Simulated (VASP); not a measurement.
## Vibrations of GaAs: a test of the settings

Aim: test the modes of GaAs against the numerical settings. The starting structure is a measured crystal structure from the Crystallography Open Database.

Calculated with VASP 6.6.1; Kohn-Sham DFT with plane waves and PAW; LDA.

## 1. The structure

It takes space group F-43m (No. 216, cubic). Conventional cell: a = 5.654 Å, b = 5.654 Å, c = 5.654 Å, α = 90.00°, β = 90.00°, γ = 90.00°. Nearest to As lie 4 Ga at 2.45 Å. Ga has 4 As at 2.45 Å nearest. Farther neighbours are not listed.

## 2. Reference modes

The cell comes from a relaxation at this level, not shown (44.11 Å³).

The input, INCAR:

```
SYSTEM = GaAs
PREC = Accurate
ENCUT = 450
EDIFF = 1E-08
NELM = 100
ISMEAR = 0
SIGMA = 0.03
LREAL = .FALSE.
ALGO = Normal
GGA = CA
NBANDS = 15
LORBIT = 11
LWAVE = .FALSE.
LCHARG = .FALSE.
KPAR = 2
IBRION = 8
LEPSILON = .TRUE.
ISIF = 2
```

The input, POSCAR:

```
GaAs
1.0
    0.0000000000      2.8043737844      2.8043737844
    2.8043737844      0.0000000000      2.8043737844
    2.8043737844      2.8043737844      0.0000000000
As Ga
1 1
Direct
    0.7500000000      0.7500000000      0.7500000000
    0.0000000000      0.0000000000      0.0000000000
```

The input, KPOINTS:

```
Automatic mesh
0
Gamma
6 6 6
0 0 0
```

The projector-augmented-wave data sets are As and Ga_d (LDA family, release 64).

Command:

```sh
mpirun -np 2 vasp_std
```

Log:

```text
[banner, memory and clock lines left out]
running    2 mpi-ranks, on    1 nodes
 distrk:  each k-point on    1 cores,    2 groups
 distr:  one band on    1 cores,    1 groups

 POSCAR found type information on POSCAR AsGa
 POSCAR found :  2 types and       2 ions
 LDA part: xc-table for (Slater(with rela. corr.)+CA(PZ))
 , standard interpolation
 POSCAR, INCAR and KPOINTS ok, starting setup
 FFT: planning ... GRIDC
 FFT: planning ... GRID_SOFT
 FFT: planning ... GRID
 WAVECAR not read
 entering main loop
       N       E                     dE             d eps       ncg     rms          rms(c)
DAV:   1     0.781365202911E+02    0.78137E+02   -0.83979E+03   488   0.155E+03
DAV:   2    -0.352670706203E+01   -0.81663E+02   -0.77940E+02   550   0.305E+02
DAV:   3    -0.974882256041E+01   -0.62221E+01   -0.62028E+01   564   0.678E+01
DAV:   4    -0.985378787202E+01   -0.10497E+00   -0.10495E+00   579   0.988E+00
DAV:   5    -0.985521550012E+01   -0.14276E-02   -0.14276E-02   592   0.101E+00    0.307E+00
DAV:   6    -0.966162075546E+01    0.19359E+00   -0.23348E-01   762   0.889E+00    0.180E+00
DAV:   7    -0.961786903403E+01    0.43752E-01   -0.68781E-02   673   0.204E+00    0.526E-01
DAV:   8    -0.961460472450E+01    0.32643E-02   -0.95001E-03   599   0.112E+00    0.109E-01
DAV:   9    -0.961457709801E+01    0.27626E-04   -0.73316E-04   600   0.348E-01    0.425E-02
DAV:  10    -0.961458310380E+01   -0.60058E-05   -0.42409E-05   727   0.705E-02    0.225E-02
DAV:  11    -0.961458824292E+01   -0.51391E-05   -0.70154E-06   571   0.420E-02    0.256E-03
DAV:  12    -0.961458811880E+01    0.12412E-06   -0.52891E-07   739   0.105E-02    0.200E-03
DAV:  13    -0.961458812092E+01   -0.21232E-08   -0.72333E-08   592   0.220E-03
   1 F= -.96145881E+01 E0= -.96145881E+01  d E =-.108533E-11
 Linear response reoptimize wavefunctions to high precision
DAV:   1    -0.961458812105E+01   -0.12369E-09   -0.13873E-09   503   0.313E-04
DAV:   2    -0.961458812108E+01   -0.29559E-10   -0.12067E-10   352   0.113E-04
 Linear response G [H, r] |phi>, progress :
  Direction:   1
       N       E                     dE             d eps       ncg     rms
RMM:   1    -0.416757567059E+02   -0.41676E+02    0.24707E+02   571   0.231E+02
RMM:   2    -0.574858411681E+02   -0.15810E+02   -0.34719E+01   965   0.344E+01
RMM:   3    -0.585283833565E+02   -0.10425E+01   -0.23409E+00   941   0.810E+00
RMM:   4    -0.585811021378E+02   -0.52719E-01   -0.21372E-01  1017   0.247E+00
RMM:   5    -0.585802216903E+02    0.88045E-03   -0.17312E-02  1010   0.613E-01
RMM:   6    -0.585804404566E+02   -0.21877E-03   -0.20005E-03  1034   0.190E-01
RMM:   7    -0.585803992584E+02    0.41198E-04   -0.32192E-04  1037   0.639E-02
RMM:   8    -0.585803932827E+02    0.59757E-05   -0.69107E-05  1050   0.244E-02
RMM:   9    -0.585803907923E+02    0.24904E-05   -0.22535E-05  1028   0.109E-02
RMM:  10    -0.585803904654E+02    0.32689E-06   -0.14806E-05   992   0.571E-03
RMM:  11    -0.585803902890E+02    0.17640E-06   -0.12370E-05   873   0.371E-03
RMM:  12    -0.585803899408E+02    0.34819E-06   -0.86584E-06   773   0.294E-03
RMM:  13    -0.585803902534E+02   -0.31262E-06   -0.11796E-05   641   0.254E-03
RMM:  14    -0.585803898957E+02    0.35773E-06   -0.81766E-06   580   0.242E-03
RMM:  15    -0.585803901635E+02   -0.26775E-06   -0.10890E-05   538   0.223E-03
RMM:  16    -0.585803900147E+02    0.14880E-06   -0.94263E-06   524   0.226E-03
RMM:  17    -0.585803900712E+02   -0.56557E-07   -0.99935E-06   511   0.221E-03
 Linear response G [H, r] |phi>, progress :
  Direction:   2
       N       E                     dE             d eps       ncg     rms
RMM:   1    -0.409078328348E+02   -0.40908E+02    0.21655E+02   575   0.230E+02
RMM:   2    -0.578920987498E+02   -0.16984E+02   -0.28293E+01   967   0.337E+01
RMM:   3    -0.595999401537E+02   -0.17078E+01   -0.22999E+00   939   0.826E+00
RMM:   4    -0.596709068139E+02   -0.70967E-01   -0.18960E-01  1010   0.253E+00
RMM:   5    -0.596727308884E+02   -0.18241E-02   -0.17753E-02  1006   0.640E-01
RMM:   6    -0.596730521814E+02   -0.32129E-03   -0.19372E-03  1025   0.191E-01
RMM:   7    -0.596730200016E+02    0.32180E-04   -0.33852E-04  1039   0.639E-02
RMM:   8    -0.596730160535E+02    0.39482E-05   -0.91025E-05  1041   0.238E-02
RMM:   9    -0.596730147554E+02    0.12981E-05   -0.57017E-05  1036   0.110E-02
RMM:  10    -0.596730136011E+02    0.11543E-05   -0.41495E-05   994   0.625E-03
RMM:  11    -0.596730137840E+02   -0.18296E-06   -0.42390E-05   869   0.453E-03
RMM:  12    -0.596730135935E+02    0.19053E-06   -0.40597E-05   736   0.364E-03
RMM:  13    -0.596730132809E+02    0.31258E-06   -0.37153E-05   627   0.348E-03
RMM:  14    -0.596730138598E+02   -0.57891E-06   -0.43195E-05   579   0.313E-03
RMM:  15    -0.596730130003E+02    0.85958E-06   -0.34345E-05   537   0.321E-03
RMM:  16    -0.596730141877E+02   -0.11874E-05   -0.46471E-05   544   0.302E-03
RMM:  17    -0.596730129261E+02    0.12616E-05   -0.33636E-05   526   0.317E-03
 Linear response G [H, r] |phi>, progress :
  Direction:   3
       N       E                     dE             d eps       ncg     rms
RMM:   1    -0.355115989349E+02   -0.35512E+02    0.28136E+02   560   0.221E+02
RMM:   2    -0.409023950718E+02   -0.53908E+01   -0.36218E+01   935   0.310E+01
RMM:   3    -0.405695499355E+02    0.33285E+00   -0.16612E+00   964   0.787E+00
[...]
RMM:   5    -0.677148497366E+01    0.12088E-03   -0.26741E-03  2763   0.419E-01    0.463E-02
RMM:   6    -0.677822898627E+01   -0.67440E-02   -0.29044E-04  2822   0.108E-01    0.143E-02
RMM:   7    -0.677821784148E+01    0.11145E-04   -0.19106E-05  2866   0.314E-02    0.580E-03
RMM:   8    -0.677838284979E+01   -0.16501E-03   -0.18286E-05  2850   0.107E-02    0.829E-04
RMM:   9    -0.677838437033E+01   -0.15205E-05   -0.26156E-07  2897   0.383E-03    0.389E-04
RMM:  10    -0.677837645483E+01    0.79155E-05   -0.27974E-06  2899   0.149E-03    0.568E-05
RMM:  11    -0.677837841932E+01   -0.19645E-05    0.43405E-07  2811   0.590E-04    0.403E-05
RMM:  12    -0.677837973922E+01   -0.13199E-05    0.54280E-07  2345   0.283E-04    0.726E-06
 change of polarisation eV/A/(eV/A) component  2 :     1.767    13.178     0.419
 dielectric tensor                  component  2 :     7.247    55.059     1.720
 Linear response to external field, progress :
  Direction:   3
       N       E                     dE             d eps       ncg     rms          rms(c)
RMM:   1    -0.718459491541E+00   -0.71846E+00    0.43283E+00  1509   0.847E+00
RMM:   2    -0.669960725863E+01   -0.59811E+01   -0.27759E-02  2645   0.190E+00    0.271E+00
RMM:   3    -0.666319186504E+01    0.36415E-01   -0.41817E-02  2758   0.130E+00    0.158E+00
RMM:   4    -0.677152726959E+01   -0.10834E+00   -0.48274E-02  2761   0.154E+00    0.101E-01
RMM:   5    -0.677151280256E+01    0.14467E-04   -0.27011E-03  2763   0.420E-01    0.461E-02
RMM:   6    -0.677823244024E+01   -0.67196E-02   -0.27990E-04  2824   0.108E-01    0.142E-02
RMM:   7    -0.677822372623E+01    0.87140E-05   -0.18567E-05  2860   0.314E-02    0.576E-03
RMM:   8    -0.677838138315E+01   -0.15766E-03   -0.16285E-05  2862   0.107E-02    0.830E-04
RMM:   9    -0.677838358685E+01   -0.22037E-05   -0.60801E-07  2899   0.381E-03    0.379E-04
RMM:  10    -0.677837651371E+01    0.70731E-05   -0.27649E-06  2900   0.148E-03    0.566E-05
RMM:  11    -0.677837717586E+01   -0.66215E-06    0.77509E-07  2823   0.586E-04    0.395E-05
RMM:  12    -0.677837892588E+01   -0.17500E-05    0.41927E-07  2348   0.280E-04    0.735E-06
 change of polarisation eV/A/(eV/A) component  3 :     1.438     0.763    13.178
 dielectric tensor                  component  3 :     5.899     3.131    55.059
 Linear response DOF=           2
 Linear response progress:
  Degree of freedom:   1/  2
       N       E                     dE             d eps       ncg     rms          rms(c)
RMM:   1    -0.449226365869E-01   -0.44923E-01    0.63924E-02  3020   0.154E+00
RMM:   2    -0.444919638128E-01    0.43067E-03   -0.41314E-03  2471   0.392E-01    0.838E-02
RMM:   3    -0.444533883082E-01    0.38576E-04   -0.48176E-04  2711   0.126E-01    0.461E-02
RMM:   4    -0.446156646641E-01   -0.16228E-03   -0.16615E-04  2716   0.569E-02    0.417E-03
RMM:   5    -0.446098366438E-01    0.58280E-05   -0.18867E-05  2832   0.167E-02    0.235E-03
RMM:   6    -0.445962912829E-01    0.13545E-04    0.13428E-07  2722   0.507E-03    0.639E-04
RMM:   7    -0.445963580258E-01   -0.66743E-07    0.32141E-07  2792   0.179E-03    0.301E-04
RMM:   8    -0.445951165494E-01    0.12415E-05    0.19732E-07  2718   0.694E-04    0.418E-05
RMM:   9    -0.445950434011E-01    0.73148E-07   -0.57512E-09  2865   0.247E-04    0.135E-05
RMM:  10    -0.445950183968E-01    0.25004E-07   -0.61615E-09  2751   0.104E-04    0.415E-06
RMM:  11    -0.445949621903E-01    0.56206E-07   -0.11911E-09  2770   0.449E-05    0.156E-06
RMM:  12    -0.445949889631E-01   -0.26773E-07   -0.24592E-09  2482   0.232E-05    0.424E-07
RMM:  13    -0.445949706289E-01    0.18334E-07   -0.39576E-09  1618   0.151E-05    0.385E-07
RMM:  14    -0.445949345411E-01    0.36088E-07   -0.42375E-09  1389   0.124E-05    0.121E-07
RMM:  15    -0.445949739433E-01   -0.39402E-07   -0.47988E-09  1143   0.114E-05    0.323E-08
 first order change of Fermi-energy  -0.70463E+00
 force on displaced ion       1 direction 1 :  -9.691  -0.000  -0.000
 Born effective charge ion    1 direction 1 :  -3.063   0.000   0.000
 Linear response progress:
  Degree of freedom:   2/  2
       N       E                     dE             d eps       ncg     rms          rms(c)
RMM:   1    -0.167302891986E+00   -0.16730E+00    0.10744E-01  1745   0.851E+00
RMM:   2    -0.165622197163E+00    0.16807E-02   -0.25460E-02  2588   0.132E+00    0.439E-02
RMM:   3    -0.165771772685E+00   -0.14958E-03   -0.30382E-03  2717   0.369E-01    0.281E-02
RMM:   4    -0.165618570652E+00    0.15320E-03   -0.14860E-03  2861   0.156E-01    0.748E-03
RMM:   5    -0.165613879721E+00    0.46909E-05   -0.21946E-04  2810   0.383E-02    0.378E-03
RMM:   6    -0.165606959845E+00    0.69199E-05   -0.86939E-05  2838   0.139E-02    0.376E-04
RMM:   7    -0.165598930963E+00    0.80289E-05   -0.26380E-05  2814   0.571E-03    0.261E-04
RMM:   8    -0.165598693169E+00    0.23779E-06   -0.21419E-05  2845   0.255E-03    0.860E-05
RMM:   9    -0.165597902223E+00    0.79095E-06   -0.85481E-06  2831   0.113E-03    0.165E-05
RMM:  10    -0.165597297389E+00    0.60483E-06   -0.33843E-06  2848   0.552E-04    0.491E-06
RMM:  11    -0.165597196082E+00    0.10131E-06   -0.24028E-06  2834   0.267E-04    0.309E-06
RMM:  12    -0.165597081799E+00    0.11428E-06   -0.93514E-07  2902   0.141E-04    0.202E-06
RMM:  13    -0.165597154449E+00   -0.72650E-07   -0.16230E-06  2878   0.818E-05    0.959E-07
RMM:  14    -0.165597024425E+00    0.13002E-06   -0.15055E-07  2739   0.531E-05    0.833E-07
[...]
RMM:  19    -0.165597041141E+00   -0.32832E-07   -0.26301E-08  1724   0.268E-05    0.238E-07
RMM:  20    -0.165597019762E+00    0.21379E-07   -0.65616E-09  1685   0.264E-05    0.227E-07
RMM:  21    -0.165597038956E+00   -0.19193E-07   -0.64621E-09  1657   0.262E-05    0.201E-07
RMM:  22    -0.165596979217E+00    0.59739E-07   -0.20368E-09  1635   0.261E-05    0.170E-07
RMM:  23    -0.165597058545E+00   -0.79328E-07   -0.24188E-09  1591   0.261E-05    0.157E-07
RMM:  24    -0.165597040295E+00    0.18250E-07   -0.33476E-09  1585   0.260E-05    0.142E-07
RMM:  25    -0.165596997758E+00    0.42537E-07   -0.40682E-09  1566   0.260E-05    0.117E-07
RMM:  26    -0.165597008790E+00   -0.11032E-07   -0.39132E-09  1578   0.260E-05    0.664E-08
 first order change of Fermi-energy   0.72084E+00
 force on displaced ion       2 direction 1 :  -9.674   0.000   0.000
 Born effective charge ion    2 direction 1 :   2.014   0.000   0.000
 Born effective charges drift removed
 Linear response finished
```

The job ended after 2.3 min (2 MPI ranks of Intel Xeon 6975P-C (Granite Rapids), shared host; peak memory 0.39 GiB; 4.4 min of CPU time).

Lines that name or quote the potential files are left out of all logs, and their timing lines are given in words.

From OUTCAR (step 2):

```text
ion  position               nearest neighbor table
   1  0.750  0.750  0.750-   2 2.43   2 2.43   2 2.43   2 2.43
   2  0.000  0.000  0.000-   1 2.43   1 2.43   1 2.43   1 2.43

  LATTYP: Found a face centered cubic cell.
 ALAT       =     5.6087475688

 Subroutine GETGRP returns: Found 24 space group operations
 (whereof 24 operations were pure point group operations)

The static configuration has the point symmetry T_d .

 Found     16 irreducible k-points:

   k-points           NKPTS =     16   k-points in BZ     NKDIM =     16   number of bands    NBANDS=     15

   dimension x,y,z NGX =    28 NGY =   28 NGZ =   28
   dimension x,y,z NGXF=    56 NGYF=   56 NGZF=   56

   ENCUT  =  450.0 eV  33.07 Ry    5.75 a.u.   6.86  6.86  6.86*2*pi/ulx,y,z

   NELECT =      18.0000    total number of electrons

 k-points in reciprocal lattice and weights: Automatic mesh
   0.00000000  0.00000000  0.00000000       0.005
   0.16666667  0.00000000  0.00000000       0.037
   0.33333333  0.00000000  0.00000000       0.037
   0.50000000  0.00000000  0.00000000       0.019
   0.16666667  0.16666667  0.00000000       0.028
   0.33333333  0.16666667  0.00000000       0.111
   0.50000000  0.16666667  0.00000000       0.111
  -0.33333333  0.16666667  0.00000000       0.111
  -0.16666667  0.16666667  0.00000000       0.056
[...]
-0.33333333  0.33333333  0.16666667       0.111
  -0.33333333  0.50000000  0.16666667       0.056

 average (electrostatic) potential at core
       1 -53.5566       2 -67.3271

  Total       -0.0047105     -0.0047105     -0.0047105      0.0000000     -0.0000000     -0.0000000
  in kB       -0.1710960     -0.1710960     -0.1710960      0.0000000     -0.0000000     -0.0000000
  external PRESSURE =      -0.1710960 kB  Pullay stress =       0.0000000 kB

  energy-cutoff  :      450.00
  volume of cell :       44.11
      direct lattice vectors                 reciprocal lattice vectors
     0.000000000  2.804373784  2.804373784    -0.178292923  0.178292923  0.178292923
     2.804373784  0.000000000  2.804373784     0.178292923 -0.178292923  0.178292923
     2.804373784  2.804373784  0.000000000     0.178292923  0.178292923 -0.178292923

 POSITION                                       TOTAL-FORCE (eV/Angst)
 -----------------------------------------------------------------------------------
      4.20656      4.20656      4.20656        -0.000000      0.000000     -0.000000
      0.00000      0.00000      0.00000         0.000000     -0.000000      0.000000
 -----------------------------------------------------------------------------------
    total drift:                               -0.000001     -0.000001     -0.000001

 MACROSCOPIC STATIC DIELECTRIC TENSOR (including local field effects in DFT)
 ------------------------------------------------------
          55.058711     0.000000    -0.000000
          -0.000000    55.058711     0.000000
           0.000000     0.000000    55.058711
 ------------------------------------------------------

 PIEZOELECTRIC TENSOR (including local field effects)  for field in x, y, z        (C/m^2)
          XX          YY          ZZ          XY          YZ          ZX
  --------------------------------------------------------------------------------
  x    -0.00000     0.00000     0.00000     0.00000     1.31957     0.00000
  y    -0.00000     0.00000    -0.00000     0.00000     0.00000     1.31957
  z     0.00000     0.00000     0.00000     1.31957     0.00000     0.00000

 BORN EFFECTIVE CHARGES (including local field effects) (in |e|, cummulative output)
 ---------------------------------------------------------------------------------
 ion    1
    1    -2.54474    -0.00000    -0.00000
    2     0.00000    -2.54474     0.00000
    3     0.00000     0.00000    -2.54474
 ion    2
    1     2.54474     0.00000     0.00000
    2     0.00000     2.54474     0.00000
    3    -0.00000    -0.00000     2.54474

 Eigenvectors and eigenvalues of the dynamical matrix
 ----------------------------------------------------

   1 f  =    8.094703 THz    50.860520 2PiTHz  270.010234 cm-1    33.476987 meV
             X         Y         Z           dx          dy          dz
      4.206561  4.206561  4.206561     0.000000    0.694590    0.000000
      0.000000  0.000000  0.000000     0.000000   -0.719405    0.000000

   2 f  =    8.094703 THz    50.860520 2PiTHz  270.010234 cm-1    33.476987 meV
             X         Y         Z           dx          dy          dz
      4.206561  4.206561  4.206561    -0.694590    0.000000    0.000000
      0.000000  0.000000  0.000000     0.719405    0.000000    0.000000

   3 f  =    8.094703 THz    50.860520 2PiTHz  270.010234 cm-1    33.476987 meV
             X         Y         Z           dx          dy          dz
      4.206561  4.206561  4.206561     0.000000    0.000000   -0.694590
      0.000000  0.000000  0.000000     0.000000    0.000000    0.719405

   4 f/i=    0.003462 THz     0.021754 2PiTHz    0.115489 cm-1     0.014319 meV
             X         Y         Z           dx          dy          dz
      4.206561  4.206561  4.206561     0.719405    0.000000    0.000000
      0.000000  0.000000  0.000000     0.694590    0.000000    0.000000

   5 f/i=    0.003462 THz     0.021754 2PiTHz    0.115489 cm-1     0.014319 meV
             X         Y         Z           dx          dy          dz
      4.206561  4.206561  4.206561     0.000000   -0.719405    0.000000
      0.000000  0.000000  0.000000     0.000000   -0.694590    0.000000

   6 f/i=    0.003462 THz     0.021754 2PiTHz    0.115489 cm-1     0.014319 meV
             X         Y         Z           dx          dy          dz
      4.206561  4.206561  4.206561     0.000000    0.000000    0.719405
      0.000000  0.000000  0.000000     0.000000    0.000000    0.694590

 MACROSCOPIC STATIC DIELECTRIC TENSOR IONIC CONTRIBUTION
 ------------------------------------------------------
           2.743591    -0.000000     0.000000
          -0.000000     2.743591     0.000000
           0.000000     0.000000     2.743591
 ------------------------------------------------------

 ELASTIC MODULI CONTR FROM IONIC RELAXATION (kBar)
 Direction    XX          YY          ZZ          XY          YZ          ZX
 --------------------------------------------------------------------------------
 XX          -0.0000      0.0000      0.0000     -0.0000      0.0000      0.0000
 YY           0.0000     -0.0000     -0.0000     -0.0000     -0.0000      0.0000
 ZZ           0.0000     -0.0000     -0.0000      0.0000     -0.0000      0.0000
 XY          -0.0000     -0.0000      0.0000   -192.7043     -0.0000     -0.0000
 YZ           0.0000     -0.0000     -0.0000     -0.0000   -192.7043      0.0000
 ZX           0.0000      0.0000      0.0000     -0.0000      0.0000   -192.7043
 --------------------------------------------------------------------------------

 PIEZOELECTRIC TENSOR IONIC CONTR  for field in x, y, z        (C/m^2)
          XX          YY          ZZ          XY          YZ          ZX
  --------------------------------------------------------------------------------
  x     0.00000    -0.00000    -0.00000    -0.00000    -0.68419     0.00000
  y     0.00000     0.00000     0.00000    -0.00000     0.00000    -0.68419
  z    -0.00000    -0.00000     0.00000    -0.68419    -0.00000    -0.00000
```

Energies printed during the response cycles are not total energies of the cell.

Reference: the zone-centre mode is T2 270.0 cm⁻¹.

## Going back: too coarse a k mesh for the dielectric tensor

The dielectric tensor of the phonon run in step 2 comes from a 6×6×6 mesh. It converges far more slowly with the k mesh than the energy does, because the transitions with the least energy weigh most and often lie in a small part of the zone. VASP doesn't warn of that, so only denser meshes can show it.

The rerun has a denser mesh (without the modes, to save time). Changes to INCAR:

```diff
-KPAR = 2
-IBRION = 8
```

KPOINTS:

```
Automatic mesh
0
Gamma
48 48 48
0 0 0
```

VASP rounds the bands to 16 for these ranks. Before and after:

| run | k mesh | ε∞ xx | Born charge xx of the first As (e) | Born charge xx of the first Ga (e) | wall time |
| --- | --- | --- | --- | --- | --- |
| first run | 6×6×6 | 55.059 | -2.545 | 2.545 | 2.3 min |
| the same again | 6×6×6 | 55.059 | -2.545 | 2.545 | 1.7 min (on 32 ranks) |
| test | 9×9×9 | 25.289 | -2.167 | 2.167 | 1.8 min (on 32 ranks) |
| test | 12×12×12 | 18.243 | -2.086 | 2.086 | 2.9 min (on 32 ranks) |
| test | 18×18×18 | 14.871 | -2.056 | 2.056 | 5.9 min (on 32 ranks) |
| test | 24×24×24 | 14.169 | -2.052 | 2.052 | 12 min (on 32 ranks) |
| test | 36×36×36 | 13.885 | -2.050 | 2.050 | 28 min |
| rerun | 48×48×48 | 13.842 | -2.050 | 2.050 | 51 min |

The last two rows agree within 0.044 in ε∞ and 0.001 e, so these results are converged in this setting to about that. The first run was on 2 MPI ranks of Intel Xeon 6975P-C (Granite Rapids), shared host. The new runs used another build of VASP 6.6.1, and the rerun was on 8 MPI ranks of AMD EPYC (Zen 4) in a virtual machine, shared host.

ε∞ xx goes from 55.059 to 13.842 (-74.9 %), the Born charge xx of the first As goes from -2.545 to -2.050 e (-19.4 %) and the Born charge xx of the first Ga goes from 2.545 to 2.050 e (-19.4 %). These values supersede the first ones. Other numbers and conclusions above still rest on the first settings, and may be off too.

[end of part 1 of 2]

[Lines on the potential files, build, host, timing and source positions are cut from VASP's logs without a mark.]

[Logs are printed without paths, hosts, clocks, repeated set-up lines and the standing remarks that a program may print on its own settings, such as how far it seeks lower states.]

[Hosts, paths, dates, database ids (printed as entryN), source tags and the programs' standing remarks are cut or masked in the printed files.]
